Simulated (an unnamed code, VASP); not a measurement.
# Te2Mo: VASP beside the unnamed code, part 3 of 3

One calculation is typed for both programs; each brings its own data sets. How far apart do they land? The cell is taken from a series of runs on this material, whose earlier steps may have relaxed, scaled, displaced or heated it; both programs get it as it stands.

VASP 6.6.1 and the unnamed code.

So far: Starting point; the unnamed code: zone-centre phonons, PBEsol; VASP: zone-centre phonons, PBEsol.

### 3. VASP: zone-centre phonons, PBEsol (continued)

Level of this step: PBEsol, no spin polarisation; plane waves and PAW (Mo_sv, Te) (VASP).

Numbers of over 12 decimals in the logs are rounded to 6 here.

Parts of OUTCAR (step 3):

```text
ion  position               nearest neighbor table
   1  0.000  0.000  0.329-   3 2.72   3 2.72   2 2.72   2 2.72   3 2.72   2 2.72
   2  0.332  0.665  0.390-   1 2.72   1 2.72   1 2.72
   3  0.668  0.335  0.267-   1 2.72   1 2.72   1 2.72

  LATTYP: Found a base centered orthorhombic cell.
 ALAT       =     3.3953067988
 B/A-ratio  =     1.7495462703
 C/A-ratio  =     8.9606040935

 Subroutine GETGRP returns: Found  4 space group operations
 (whereof  2 operations were pure point group operations)

The static configuration has the point symmetry C_1h.
 The point group associated with its full space group is C_2h.

 Found     64 irreducible k-points:

   k-points           NKPTS =     64   k-points in BZ     NKDIM =     64   number of bands    NBANDS=     19

   dimension x,y,z NGX =    28 NGY =   28 NGZ =  224
   dimension x,y,z NGXF=    56 NGYF=   56 NGZF=  448

   ENCUT  =  500.0 eV  36.75 Ry    6.06 a.u.   6.19  6.24 55.47*2*pi/ulx,y,z

   NELECT =      26.0000    total number of electrons

 k-points in reciprocal lattice and weights: Automatic mesh
   0.00000000  0.00000000  0.00000000       0.004
   0.06666667  0.00000000  0.00000000       0.018
   0.13333333  0.00000000  0.00000000       0.018
   0.20000000  0.00000000  0.00000000       0.018
   0.26666667  0.00000000  0.00000000       0.018
   0.33333333  0.00000000  0.00000000       0.018
   0.40000000  0.00000000  0.00000000       0.018
   0.46666667  0.00000000  0.00000000       0.018
   0.00000000  0.06666667  0.00000000       0.009
[...]
0.00000000  0.46666667  0.00000000       0.009
   0.06666667  0.46666667  0.00000000       0.009

 dipolmoment           0.000000      0.000000      0.000000 electrons x Angstroem

 average (electrostatic) potential at core
       1 -82.8775       2 -95.7167       3 -95.7167

  Total        0.7088998      0.0351566      0.0932120      0.0000000     -0.0009359      0.0000000
  in kB        3.7019079      0.1835895      0.4867576      0.0000000     -0.0048871      0.0000000
  external PRESSURE =       1.4574183 kB  Pullay stress =       0.0000000 kB

  energy-cutoff  :      500.00
  volume of cell :      306.81
      direct lattice vectors                 reciprocal lattice vectors
     3.395306799  0.000000000  0.000000000     0.294524195  0.168343187  0.000000000
    -1.697653399  2.970123173  0.000000000     0.000000000  0.336686374  0.000000000
     0.000000000  0.000000000 30.424000000     0.000000000  0.000000000  0.032868788

 POSITION                                       TOTAL-FORCE (eV/Angst)
 -----------------------------------------------------------------------------------
      0.00000      0.00000     10.00000         0.000000      0.000000      0.000000
      0.00000      1.97388     11.87242        -0.000000     -0.000086      0.027179
      1.69765      0.99624      8.12758         0.000000      0.000086     -0.027179
 -----------------------------------------------------------------------------------
    total drift:                               -0.000000     -0.000000      0.000049

 Eigenvectors and eigenvalues of the dynamical matrix
 ----------------------------------------------------

   1 f  =   10.810064 THz    67.921637 2PiTHz  360.584932 cm-1    44.706814 meV
             X         Y         Z           dx          dy          dz
      0.000000  0.000000 10.000000     0.000000   -0.003333    0.975510
      0.000000  1.973884 11.872415     0.000000    0.001527   -0.155507
      1.697653  0.996240  8.127585    -0.000000    0.001527   -0.155507

   2 f  =    5.490223 THz    34.496089 2PiTHz  183.134128 cm-1    22.705728 meV
             X         Y         Z           dx          dy          dz
      0.000000  0.000000 10.000000    -0.852537   -0.000000    0.000000
      0.000000  1.973884 11.872415     0.369581    0.000000   -0.000000
      1.697653  0.996240  8.127585     0.369581    0.000000   -0.000000

   3 f  =    5.429183 THz    34.112564 2PiTHz  181.098057 cm-1    22.453287 meV
             X         Y         Z           dx          dy          dz
      0.000000  0.000000 10.000000     0.000000   -0.852751   -0.004515
      0.000000  1.973884 11.872415    -0.000000    0.369317   -0.001395
      1.697653  0.996240  8.127585    -0.000000    0.369317   -0.001395

   4 f  =    4.926584 THz    30.954639 2PiTHz  164.333147 cm-1    20.374704 meV
             X         Y         Z           dx          dy          dz
      0.000000  0.000000 10.000000    -0.000000   -0.000000    0.000000
      0.000000  1.973884 11.872415     0.000000    0.005386   -0.707086
      1.697653  0.996240  8.127585    -0.000000   -0.005386    0.707086

   5 f  =    3.382160 THz    21.250738 2PiTHz  112.816711 cm-1    13.987483 meV
             X         Y         Z           dx          dy          dz
      0.000000  0.000000 10.000000    -0.000000   -0.000000   -0.000000
      0.000000  1.973884 11.872415     0.707107    0.000000    0.000000
      1.697653  0.996240  8.127585    -0.707107   -0.000000   -0.000000

   6 f  =    3.369857 THz    21.173438 2PiTHz  112.406343 cm-1    13.936604 meV
             X         Y         Z           dx          dy          dz
      0.000000  0.000000 10.000000     0.000000    0.000000   -0.000000
      0.000000  1.973884 11.872415     0.000000   -0.707086   -0.005386
      1.697653  0.996240  8.127585    -0.000000    0.707086    0.005386

   7 f/i=    0.000271 THz     0.001700 2PiTHz    0.009025 cm-1     0.001119 meV
             X         Y         Z           dx          dy          dz
      0.000000  0.000000 10.000000     0.522667    0.000000   -0.000000
      0.000000  1.973884 11.872415     0.602835    0.000000   -0.000000
      1.697653  0.996240  8.127585     0.602835    0.000000   -0.000000

   8 f/i=    0.002595 THz     0.016305 2PiTHz    0.086559 cm-1     0.010732 meV
             X         Y         Z           dx          dy          dz
      0.000000  0.000000 10.000000     0.000000   -0.522301    0.000163
      0.000000  1.973884 11.872415     0.000000   -0.602993    0.000188
      1.697653  0.996240  8.127585     0.000000   -0.602993    0.000188

   9 f/i=    3.682153 THz    23.135652 2PiTHz  122.823414 cm-1    15.228156 meV
             X         Y         Z           dx          dy          dz
      0.000000  0.000000 10.000000    -0.000000   -0.002334    0.219910
      0.000000  1.973884 11.872415    -0.000000    0.001255    0.689794
      1.697653  0.996240  8.127585    -0.000000    0.001255    0.689794

 ELASTIC MODULI CONTR FROM IONIC RELAXATION (kBar)
 Direction    XX          YY          ZZ          XY          YZ          ZX
 --------------------------------------------------------------------------------
 XX        -101.9992    -59.5287   -194.1674      0.0000     69.4798     -0.0000
 YY         -59.5287   -105.1363   -199.0364      0.0000    -66.7936     -0.0000
 ZZ        -194.1674   -199.0364   -473.9945      0.0000      1.5545     -0.0000
 XY           0.0000      0.0000      0.0000    -22.5283     -0.0000     63.3189
 YZ          69.4798    -66.7936      1.5545     -0.0000   -211.0151      0.0000
 ZX          -0.0000     -0.0000     -0.0000     63.3189      0.0000   -177.9661
 --------------------------------------------------------------------------------

 vacuum level on the upper side and lower side of the slab         3.125         3.125
```

This run has no spin polarisation, so a moment on Mo, if there is one, isn't seen. Energies printed during the response cycles are not total energies of the cell. The PAW data sets were made with PBE, which is usual practice but a small mismatch for other functionals.

### 4. Side by side

Known differences besides the potentials themselves: the unnamed code cuts the interaction across the vacuum, VASP repeats the sheet with a dipole correction (LDIPOL); the data sets hold 46 valence electrons in the unnamed code (on its PAW soft_1 files) and 26 in VASP; the cutoff is 420 eV in the unnamed code and 500 eV in VASP; the unnamed code makes its cores anew for this functional, VASP keeps those of its PBE data sets. Total energies have different zeros and are not compared.

Compared:

```
                              quantity  unnamed   VASP  difference
frequency 1 of the sorted lists (cm⁻¹)     0.0  -122.8      +122.8
```

That frequency is where the two lists differ most. Here are all the zone-centre modes by rising frequency (cm⁻¹; imaginary ones negative). Three are rigid translations and should lie at zero:

```
program                                                        modes
 unnamed     0.0, 0.0, 0.0, 112.4, 112.8, 163.8, 180.9, 183.1, 248.4
   VASP  -122.8, -0.1, 0.0, 112.4, 112.8, 164.3, 181.1, 183.1, 360.6
```

Not compared: the zone-centre modes one by one (VASP has an acoustic mode far from zero). Where the cell holds vacuum, a pressure given here is an average over it and none of the material.

### 5. Other set-ups

Further runs change the set-up of one program: the unnamed code's method, potentials or start, or VASP's data sets, cutoff or form of LDA. The table gives that difference for each run.

```
                                                           run  frequency 1 of the sorted lists (cm⁻¹)
                                                      as above                                     123
VASP with the data sets Mo and Te_sv_GW and a cutoff of 600 eV                                     372
```

### 6. Outcome

```yaml
difference_in_frequency_1_of_the_sorted_lists_zone_centre_phonons_pbesol: 123 cm⁻¹
```

**Reading.** The difference in frequency 1 of the sorted lists is 123 cm⁻¹ (zone-centre phonons, PBEsol). The data sets hold unlike numbers of valence electrons (46 in the unnamed code and 26 in VASP), so part of the differences may come from the potentials. Zone-centre phonons, PBEsol, VASP with the data sets Mo and Te_sv_GW and a cutoff of 600 eV: the difference in frequency 1 of the sorted lists goes from 123 to 372 cm⁻¹. Such differences can come from data sets, numerical settings and the points named under the comparisons, not from the functional's error against experiment.

### A fault in the set-up: the dipole correction in a response run

The input of VASP's phonon run of Te2Mo at PBEsol with ENCUT = 500 combines linear response (IBRION = 8) with the dipole correction (LDIPOL). VASP doesn't warn of that, but in this version the combination can spoil the modes that move atoms along the normal. The modes show it: a free slab can be moved in any direction at no cost, so three of them must be zero, yet only two lie within 10 cm⁻¹ of zero.

The rerun leaves the dipole correction out. Changes to INCAR:

```diff
-LDIPOL = .TRUE.
-IDIPOL = 3
-DIPOL = 0.5 0.5 0.329
-LVHAR = .TRUE.
-KPAR = 2
+KPAR = 8
```

KPAR shares the k points among the ranks. The runs of the test:

| run | LDIPOL |
| --- | --- |
| first run | on |
| rerun | off |
| finite displacements | on |

The modes in cm⁻¹, with imaginary ones negative and each column sorted, so that a row need not be the same vibration throughout:

| no. | first run | rerun | finite displacements | unnamed code, unchanged |
| --- | --- | --- | --- | --- |
| 1 | -122.8 | -0.1 | 0.0 | 0.0 |
| 2 | -0.1 | 0.0 | 0.0 | 0.0 |
| 3 | 0.0 | 0.0 | 0.0 | 0.0 |
| 4 | 112.4 | 112.4 | 112.4 | 112.4 |
| 5 | 112.8 | 112.8 | 112.8 | 112.8 |
| 6 | 164.3 | 164.3 | 164.3 | 163.8 |
| 7 | 181.1 | 181.1 | 181.0 | 180.9 |
| 8 | 183.1 | 183.1 | 183.1 | 183.1 |
| 9 | 360.6 | 249.4 | 249.4 | 248.4 |

Finite displacements (IBRION = 6) are an independent check, and do work with the dipole correction. Row by row, the rerun and that check differ by at most 0.1 cm⁻¹. The first run was on 2 MPI ranks of AMD EPYC 9R45 (Zen 5), shared host. The new runs used another build of VASP 6.6.1, on 8 MPI ranks of AMD EPYC (Zen 3) in a virtual machine, shared host.

The same test was made on these other runs of the study (modes are numbered from the lowest):

| run | quantity | first | rerun |
| --- | --- | --- | --- |
| PBEsol phonon run, Mo + Te_sv_GW | mode 1 (cm⁻¹) | -371.6 | -1.4 |
|  | mode 9 (cm⁻¹) | 602.3 | 248.8 |

The run with the data sets Mo and Te_sv_GW had the dipole correction on too, so the difference in frequency given for it above doesn't measure what the data sets change. Row by row, its rerun and the unnamed code differ by at most 4.7 cm⁻¹.

Row by row, the first run and the rerun differ most at no. 1 (-122.8 against -0.1 cm⁻¹) and no. 9 (360.6 against 249.4 cm⁻¹). Row by row, the rerun and the unnamed code differ by at most 1.0 cm⁻¹. The new values replace the first ones. Whatever else rests on the first run is still printed as it gave it, and may be off too.

[Lines on the potential files, build, host, timing and source positions are cut from VASP's logs without a mark.]

[Logs are printed without paths, hosts, clocks, repeated set-up lines and the standing remarks that a program may print on its own settings, such as how far it seeks lower states.]

[Hosts, paths, dates, database ids (printed as entryN), source tags and the programs' standing remarks are cut or masked in the printed files.]

[VASP runs that did not converge can be left out without a line of their own.]
